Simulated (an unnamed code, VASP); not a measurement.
# Cross-check of InP between VASP and the unnamed code, part 2 of 2

One calculation is typed for both programs; each brings its own data sets. How far apart do they land? The cell is taken from a series of runs on this material, whose earlier steps may have relaxed, scaled, displaced or heated it; both programs get it as it stands.

VASP 6.6.1 and the unnamed code.

So far: The structure; VASP: G0W0 gap, PBE0 form with 60 % exact exchange with an exact-exchange share of 0.6.

### 3. The unnamed code: G0W0 gap, PBE0 form with 60 % exact exchange with an exact-exchange share of 0.6

Level of this step: the unnamed code beside VASP: G0W0 on Kohn-Sham DFT, plane waves, PBE0 form with 60 % exact exchange (unnamed code).

The unnamed code runs on its PAW soft_1 files.

The same cell, functional and mesh now go to the unnamed code, which takes its cutoff from its data sets.

input.yaml

```yaml
crystal:
  lattice:
    - [0.0, 2.93435, 2.93435]
    - [2.93435, 0.0, 2.93435]
    - [2.93435, 2.93435, 0.0]
  atoms:
    - { symbol: In, position: [0.0, 0.0, 0.0] }
    - { symbol: P, position: [0.25, 0.25, 0.25] }
kpoints:
  mp_grid: { grid: [6, 6, 6] }
hamiltonian:
  xc: { exchange: pbe, correlation: pbe, exx: { coeff: 0.6 } }
  pseudopotentials: { kind: paw, paw: { folder: soft_1 } }
scf:
  occupations: { method: fixed }
gw:
  n_empty_bands: 210
  ecut_chi: 150.0
  qp_bands: [v2, c2]
  qp_kpoints: band_edges
  screening: { model: contour_deformation }
```

Run with:

```
> dft run input.yaml --threads 3 --pin off --max-ram 92160MiB --backend cuda --events-out ev --progress --plain --runs-dir out --devices 1 --max-vram 13GiB
```

Numbers of over 12 decimals in the logs are rounded to 6 here.

The log of the run:

```text
GPUs: using 1 of 1 available (devices: 1).
Engine: dft, x86_64-unknown-linux-gnu
Pseudopotentials: kind: paw
Pseudopotential: In, paw, valence charge 13, recommended cutoff 420 eV (normal), soft_1/In.paw
Pseudopotential: P, paw, valence charge 5, recommended cutoff 420 eV (normal), soft_1/P.paw
Functional definition: unnamed
  parameter a_1 = 0.6
  exchange = (1 - a_1)*pbe_x + a_1*exact_x
  correlation = pbe_c
davidson cushion auto → on  (no smearing: the cushion is to keep the highest requested band from converging to the state above it; pin scf.eigensolver.cushion to override)
device memory: the entry about to start is reckoned to put 0.5 GiB on a device that reports 57.1 GiB free (of which the cap on the GPU budget leaves the run 13.0 GiB)
GPU FFT provider: cuFFT
GPU libraries: cuBLAS 13.8.2, cuFFT 12.4.0, cuSOLVER 12.3.4
Crystal: 2 atoms, lattice volume = 50.532 Å³
Basis set: ecut = 420 eV, 965 PW (Γ)
Bands: 13, of which v1, the nominal top of the filled ones, is band 9 counted from 1 (8 counted from 0)
Symmetry: 24 space group operations
Space group: F-43m (ITA 216), of the structure as read, at distance tolerance 3.7e-5 Å
k-points: 16 of 216 (time reversal used)
Non-local potential: In, projectors of the file, l = 0: 2, l = 1: 2, l = 2: 2, l = 3: 1
Non-local potential: P, projectors of the file, l = 0: 2, l = 1: 2, l = 2: 1
PAW form: soft (Blöchl's): semilocal exchange-correlation on the pseudo side does not see the compensation charge
PAW frozen core: In, regenerated for the run's functional, and the local potential with it (the file was generated under x = pbe(κ = 0.804, μ = 0.219515), c = pbe(β = 0.066725))
PAW frozen core: P, regenerated for the run's functional, and the local potential with it (the file was generated under x = pbe(κ = 0.804, μ = 0.219515), c = pbe(β = 0.066725))
PAW one-centre angular grid: In, 590 points (default); XC on 64 Gauss nodes
PAW one-centre angular grid: P, 110 points (default); XC on 64 Gauss nodes
Initial density: superposition of atomic densities (chi_scale 0.1, normalization cell, long waves kept (reshape's long-wave potential 0.00 eV rms))
Initial wavefunctions: pseudopotential atomic-orbital guess
GPU buffer pool allocated for 27000 grid points (all kernels)
GPU transforms: local potential and band sums: pruned to the plane-wave sphere, on 27×27×27
Functional: x = pbe(κ = 0.804, μ = 0.219515), c = pbe(β = 0.066725), warm-up for x = 0.4 pbe(κ = 0.804, μ = 0.219515) + 0.6 exact, c = pbe(β = 0.066725)
SCF iter   1: F=—  HF=-6354.224308 eV  |F-HF|=—  |Δ(HF+E_count)|=         —  Δρ=3.48e-2  dr2=8.40e-1  ethr=1.00e-1  ⟨swp⟩=5.0  Hψ=696  notcnv=0
preconditioner: auto → none  [insulator: Δε(μ)=0.973 eV  Ē_g=14.577 eV  n_scr=14 (ndim 8)  ℏωp=22.2 eV  f_vac=0.000]
SCF iter   2: F=—  HF=-6354.046964 eV  |F-HF|=—  |Δ(HF+E_count)|=   1.77e-1  Δρ=1.61e-2  dr2=8.70e-2  ethr=4.67e-3  ⟨swp⟩=3.7  Hψ=583  notcnv=0  defer=2
SCF iter   3: F=—  HF=-6354.041350 eV  |F-HF|=—  |Δ(HF+E_count)|=   5.61e-3  Δρ=6.06e-3  dr2=1.34e-2  ethr=4.84e-4  ⟨swp⟩=3.2  Hψ=525  notcnv=0  defer=1
iter 4 solved again at ethr=2.66e-6 eV; its pass at ethr=7.44e-5 eV (dr2=4.78e-4 eV) is discarded
SCF iter   4: F=—  HF=-6354.042334 eV  |F-HF|=—  |Δ(HF+E_count)|=   9.85e-4  Δρ=1.28e-3  dr2=4.60e-4  ethr=2.66e-6  ⟨swp⟩=3.9  Hψ=1221  notcnv=0  defer=1
SCF iter   5: F=-6354.042242 eV  HF=-6354.042233 eV  |F-HF|=8.84e-6  |Δ(HF+E_count)|=   1.01e-4  Δρ=3.20e-4  dr2=2.22e-5  ethr=2.56e-6  ⟨swp⟩=3.0  Hψ=579  notcnv=0
SCF 1 stopped early in 5 iterations: F = -6354.042242 eV  dr2 = 2.22e-5
  greatest PAW one-centre occupation: 0.980 electrons in one spin orbital (limit 2), on the In atom at site 0 (counted from 0), in its partial waves of l = 2
device memory: the entry about to start is reckoned to put 1.2 GiB on a device that reports 55.9 GiB free (of which the cap on the GPU budget leaves the run 13.0 GiB)
GPU FFT provider: cuFFT
GPU libraries: cuBLAS 13.8.2, cuFFT 12.4.0, cuSOLVER 12.3.4
Initial density: handed on by an earlier stage of this run
Initial wavefunctions: those handed on with the density
GPU buffer pool allocated for 27000 grid points (all kernels)
GPU transforms: local potential and band sums: pruned to the plane-wave sphere, on 27×27×27
Functional: x = 0.4 pbe(κ = 0.804, μ = 0.219515) + 0.6 exact, c = pbe(β = 0.066725)
Exchange kernel: α = 0.6000, full range, Wigner–Seitz truncation, v(0) = 17057.8829 eV·Å³, q-mesh 6×6×6, nearest image of the exchange supercell L = 24.90 Å, pair-density grid 18×18×18, without the augmentation charges, whose exchange is taken in its separable form by FFT convolution over the k-point mesh (sized by the pseudopotential files, 24×24×24 at the most), smooth part of the exact exchange by density-matrix convolution in up to 3.17 GiB of GPU memory as planned if the GPU has room (build and FFT work areas not counted)
Frozen-core exchange: fock
[...]
hybrid outer 1: dexx = +1.201e-1 eV, tail = 4.49e-4 eV
GPU FFT provider: cuFFT
GPU libraries: cuBLAS 13.8.2, cuFFT 12.4.0, cuSOLVER 12.3.4
GPU buffer pool allocated for 27000 grid points (all kernels)
GPU transforms: local potential and band sums: pruned to the plane-wave sphere, on 27×27×27
[...]
NSCF: frozen V_eff on 1 k-points
device memory: the entry about to start is reckoned to put 0.3 GiB on a device that reports 48.4 GiB free (of which the cap on the GPU budget leaves the run 13.0 GiB)
NSCF: frozen V_eff on 1 k-points
hybrid SCF converged: 2 outer / 10 inner (+5 warm-up), last move |dexx| = 6.93e-5 eV, tail = 6.96e-7 eV
Stability not checked: this state was not tested for a lower state beside it, because the functional holds exact exchange (a hybrid, or Hartree-Fock), whose exchange loop this test does not read (fock_operator; see scf.lower_state_search)
Free energy (F): -6363.851952 eV
Frozen-core exchange: fock
Harris-Foulkes:  -6363.851952 eV  (|F-HF|=1.09e-8)
Internal energy: -6363.851952 eV  (E = F + TS)
E sigma→0 (E₀):  -6363.851952 eV
Fermi energy:    5.064036 eV
--- Per-component energies (eV) ---
  E_band       = -138.775379
  E_kinetic    = 288.353960
  E_local      = -1332.622704  (includes V_loc(G=0)·N_el)
  E_nonlocal   = 355.763173
  E_hartree    = 538.164201
  E_xc         = -96.897395
  E_vxc        = -69.131663  (∫ρ·V_xc dr)
  E_exx        = -115.408804  (= α·E_x^exact, valence–valence)
  E_paw        = -4783.152267  (= ΣΔE_a)
  E_vpaw       = -226.650938  (= ΣTr[D̂ρ^β])
  E_aug_tail   = 0.000165  (compensation charges beyond the density's cutoff)
  E_ewald      = -1219.106662
  E_core_change = 1.054381  (= ΣΔE_core)
  E_smearing   = -0.000000  (= −TS)
  E_closure    = -0.000000  (closes the sum)
  Σ components = -6363.851952   (vs F -6363.851952, Δ=0.00e0)
--- Band table (eV; the first three rows and the last of 16) ---
  k-point 0: bands = [... 5 lower, -9.4783, 5.0640, 5.0640, 5.0640, 9.3710, 12.9063]
  k-point 1: bands = [... 5 lower, -9.1025, 2.6120, 4.6995, 4.6995, 10.4780, 13.3419]
  k-point 2: bands = [... 5 lower, -8.1276, -0.5205, 4.1062, 4.1062, 10.3070, 13.7783]
  k-point 15: bands = [... 5 lower, -6.5515, -1.7808, 1.5603, 1.6551, 11.7388, 12.5268]
  guard bands above this table: 2 of the run's 13 bands. The solve was not asked for them (output.publish_guard_bands: true or output.eigenvalues: true publishes all)
--- G₀W₀: contour deformation, 6 samples at zero and on the imaginary axis and 3 off it, 216 q-points, 210 empty bands' worth ---
  eigenvalues of the whole cell's RPA ε∞ on this k-mesh (on a slab, of 1 + 4πα/V) = 4.7228, 4.7228, 4.7228; static W/v taken at q = 0 is 0.211741
  bands read: the sum over 219 bands ends inside a degenerate multiplet in 1 slot, whose members it reads at an even weight; the widest, k=0: bands 219 to 221 (counted from 1) at 1/3 each
  gw.qp_kpoints: band_edges: 8 of 16 stored k-points solved, in 1 pass; an edge of the gap read off the rows below is read off those points alone
    valence top: of the k-points left out ik 8 came nearest to being solved in a further pass, in band 9 (counted from 1, as in the quasiparticle table): it holds the edge there only if its correction is more favourable than any solved in that band by at least 0.312 eV; those differ by 0.229 eV
    conduction bottom: of the k-points left out ik 10 came nearest to being solved in a further pass, in band 10 (counted from 1, as in the quasiparticle table): it holds the edge there only if its correction is more favourable than any solved in that band by at least 1.195 eV; those differ by 0.193 eV
    ik  band        ε_KS         Σx   Σc(E_QP)       V_xc       Z   E_QP_lin       E_QP  E_QP is
     0     8      5.0640   -16.7132     0.8308   -16.7343  0.8377     5.9126     5.9160  root
     0     9      5.0640   -16.7132     0.8308   -16.7343  0.8377     5.9126     5.9160  root
     0    10      9.3710    -9.0329    -3.5067   -11.5837  0.8510     8.4194     8.4151  root
     0    11     12.9063    -6.7055    -3.6623    -9.3922  0.8473    11.9364    11.9307  root
     1     8      4.6995   -16.4946     0.8873   -16.4837  0.8368     5.5721     5.5759  root
     1     9      4.6995   -16.4946     0.8873   -16.4837  0.8368     5.5721     5.5759  root
     1    10     10.4780    -8.5081    -3.5549   -11.0901  0.8488     9.5100     9.5052  root
     1    11     13.3419    -7.0769    -3.7835    -9.8032  0.8407    12.2920    12.2846  root
     2     8      4.1062   -16.2549     1.0028   -16.1765  0.8347     5.0261     5.0306  root
     2     9      4.1062   -16.2549     1.0028   -16.1765  0.8347     5.0261     5.0306  root
     2    10     10.3070    -8.0793    -3.5169   -10.6518  0.8522     9.3670     9.3626  root
     2    11     13.7783    -6.4280    -3.7819    -9.1775  0.8428    12.7530    12.7458  root
     3     8      3.8594   -16.1781     1.0552   -16.0660  0.8337     4.7976     4.8025  root
     3     9      3.8594   -16.1781     1.0552   -16.0660  0.8337     4.7976     4.8025  root
     3    10     10.1183    -8.1538    -3.4865   -10.7082  0.8531     9.1904     9.1861  root
     3    11     13.6583    -6.2396    -3.7369    -8.9640  0.8444    12.6525    12.6457  root
     4     8      4.0828   -16.1316     0.9869   -16.0662  0.8352     4.9998     5.0043  root
     4     9      4.0828   -16.1316     0.9869   -16.0662  0.8352     4.9998     5.0043  root
     4    10     11.4153    -8.2716    -3.6063   -10.8686  0.8441    10.4116    10.4059  root
     4    11     11.7336    -7.0297    -3.5822    -9.6601  0.8506    10.7868    10.7818  root
     6     8      2.4818   -15.6698     1.2404   -15.4666  0.8285     3.5120     3.5189  root
     6     9      3.3459   -15.9309     1.1454   -15.7682  0.8318     4.3229     4.3285  root
     6    10     11.2628    -7.6305    -3.5569   -10.2259  0.8496    10.3063    10.3012  root
     6    11     13.2064    -6.4056    -3.7614    -9.1211  0.8426    12.1678    12.1605  root
     9     8      2.7071   -15.6798     1.2695   -15.4482  0.8287     3.7381     3.7449  root
     9     9      2.7071   -15.6798     1.2695   -15.4482  0.8287     3.7381     3.7449  root
     9    10     10.3892    -6.1747    -3.3100    -8.6390  0.8577     9.5472     9.5435  root
     9    11     11.5061    -6.9152    -3.5818    -9.5260  0.8496    10.5405    10.5352  root
    12     8      2.1722   -15.5415     1.3846   -15.2375  0.8255     3.2450     3.2528  root
    12     9      2.1722   -15.5415     1.3846   -15.2375  0.8255     3.2450     3.2528  root
    12    10      9.9696    -5.9360    -3.2272    -8.3467  0.8589     9.1565     9.1530  root
    12    11     10.8021    -7.0000    -3.4549    -9.5452  0.8539     9.8967     9.8924  root
```

The job ended after 69 s (1 × NVIDIA H100 80GB HBM3 (shared by up to 6 runs) with 3 threads of AMD EPYC 7R13 (Zen 3), shared host; peak memory 1.4 GiB).

### 4. Side by side

Known differences besides the potentials themselves: exact exchange at q = 0 is treated differently, which shows on coarse meshes; VASP keeps PBE cores, the unnamed code makes them for the functional; fixed occupations in the unnamed code, narrow Gaussian smearing in VASP; the cutoff is 420 eV in the unnamed code and 300 eV in VASP; the unnamed code integrates over frequency by contour deformation, VASP on a grid of NOMEGA points; the unnamed code's G0W0 levels solve the quasiparticle equation, VASP's are linearised. Total energies have different zeros and are not compared.

Both answers:

| quantity | unnamed code | VASP | difference |
| --- | --- | --- | --- |
| G0W0 gap on the mesh (eV) | 2.50 | 2.56 | -0.06 |
| Kohn-Sham gap under it (eV) | 4.31 | 4.32 | -0.01 |

### 5. Summary of results

| Item | Value |
| --- | --- |
| difference in G0W0 gap on the mesh (G0W0 gap, PBE0 form with 60 % exact exchange with an exact-exchange share of 0.6) | -0.058 eV |

The difference in G0W0 gap on the mesh is -0.058 eV (G0W0 gap, PBE0 form with 60 % exact exchange with an exact-exchange share of 0.6). How closely two codes agree says nothing of how well the functional describes the real material.

[Lines on the potential files, build, host, timing and source positions are cut from VASP's logs without a mark.]

[Logs are printed without paths, hosts, clocks, repeated set-up lines and the standing remarks that a program may print on its own settings, such as how far it seeks lower states.]

[Hosts, paths, dates, database ids (printed as entryN), source tags and the programs' standing remarks are cut or masked in the printed files.]
